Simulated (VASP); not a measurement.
Write the native input for VASP 6.6.1 that does the following.

```yaml
Task: G0W0 quasiparticle levels
Functional: LDA
Potentials_or_basis: VASP PAW LDA potentials, release 64 (Y_sv_GW, N_GW)
Cutoff: 500 eV
k_mesh: 6 × 6 × 2
Occupations: gaussian, width 0.01 eV
Spin: no spin polarisation
Dipole_correction: no
GW_scheme: G0W0
GW_iterations: 1
Cutoff_of_the_response_function: 200
Frequency_points: 48
Empty_bands: 39
Further_INCAR_settings: ALGO = EVGW0; EDIFF = 1e-08; NBANDS = 55
```

The system is YN.

```
Y N
1.0
     4.01885    0.00000    0.00000
    -2.00942    3.48042    0.00000
     0.00000    0.00000    4.90432
Y N
2 2
Direct
  0.33333 0.66667 0.93758
  0.66667 0.33333 0.43758
  0.33333 0.66667 0.43742
  0.66667 0.33333 0.93742
```

The input as run:

POSCAR

```
YN
1.0
    4.0188461932      0.0000000000      0.0000000000
   -2.0094230966      3.4804228972      0.0000000000
    0.0000000000      0.0000000000      4.9043173680
Y N
2 2
Direct
    0.3333333333      0.6666666667     -0.0624156550
    0.6666666667      0.3333333333      0.4375843450
    0.3333333333      0.6666666667      0.4374156550
    0.6666666667      0.3333333333      0.9374156550
```

INCAR.step1

```
ALGO = Normal
EDIFF = 1E-8
ENCUT = 500
ISMEAR = 0
LASPH = True
LCHARG = False
LREAL = False
LWAVE = True
NELM = 60
PREC = Accurate
SIGMA = 0.01
```

INCAR.step2

```
ALGO = Exact
EDIFF = 1E-8
ENCUT = 500
ISMEAR = 0
ISTART = 1
LASPH = True
LCHARG = False
LOPTICS = True
LREAL = False
LWAVE = True
NBANDS = 55
NELM = 1
PREC = Accurate
SIGMA = 0.01
```

INCAR.step3

```
ALGO = EVGW0
EDIFF = 1E-8
ENCUT = 500
ENCUTGW = 200.0
ISMEAR = 0
ISTART = 1
LASPH = True
LCHARG = False
LREAL = False
LWAVE = False
NBANDS = 55
NBANDSGW = 24
NELMGW = 1
NOMEGA = 48
PREC = Accurate
PRECFOCK = Fast
SIGMA = 0.01
```

KPOINTS

```
k-points
0
Gamma
  6 6 2
```

Potentials or basis: VASP PAW LDA potentials, release 64 (Y_sv_GW, N_GW).

Launch:

```bash
$ cat potpaw_LDA.64/Y_sv_GW/POTCAR potpaw_LDA.64/N_GW/POTCAR > POTCAR
$ cp INCAR.step1 INCAR
$ mpirun -np 1 vasp_std > vasp.out
$ cp INCAR.step2 INCAR
$ mpirun -np 1 vasp_std > vasp.out
$ cp INCAR.step3 INCAR
$ mpirun -np 1 vasp_std > vasp.out
```

Results of the run:

```
Band gap on the k mesh, mean-field level : 0.59 eV, indirect (least direct gap 0.83 eV)
Quasiparticle gap                        : 1.36 eV
Least direct quasiparticle gap           : 1.67 eV
```

Caveat: the k points lie up to 0.64 Å⁻¹ apart; screening cutoff and mesh are small and nothing is extrapolated, so the quasiparticle values aren't converged.

It took 16 min on 1 thread of Intel(R) Xeon(R) Platinum 8488C (Sapphire Rapids), on a shared host, peak memory 1.1 GiB.

Refining the calculation:

The output of the VASP run above holds a warning:

```
Automatic setting of frequency mesh for GW failed. Frequency mesh
properly not suitable for determining QP energies. Consider
increasing number of kpoints.
```

The frequency grid, with NOMEGA = 48 and OMEGAMAX left to VASP, is too coarse for a Kohn–Sham gap of 0.59 eV. The warning speaks of k-points, but it appears when OMEGAMAX/NOMEGA is more than about half the Kohn–Sham gap, and a denser frequency grid ends it on the same k mesh.

So the calculation was run again with these lines in the INCAR, all else as before:

```
NOMEGA = 112
OMEGAMAX = 30
```

The warning no longer appears. A third run, with NOMEGA = 208, tests whether that is enough.

|  | first run | second run | third run |
| --- | --- | --- | --- |
| quasiparticle gap (eV) | 1.36 | 1.21 | 1.16 |
| least direct quasiparticle gap (eV) | 1.67 | 1.52 | 1.47 |

The coarse grid made the gap 0.15 eV wider than the second run's. Refining further moves it by only 0.05 eV, so about 1.16 eV is the value to keep from these settings. The k mesh, the bands and the response cutoff are unchanged, so this says nothing about their convergence.

All runs used VASP 6.6.1, the later ones in a build with local bug fixes that don't change this comparison. The second took 13 min on one core of an Intel Xeon Platinum 8375C, on a shared host.
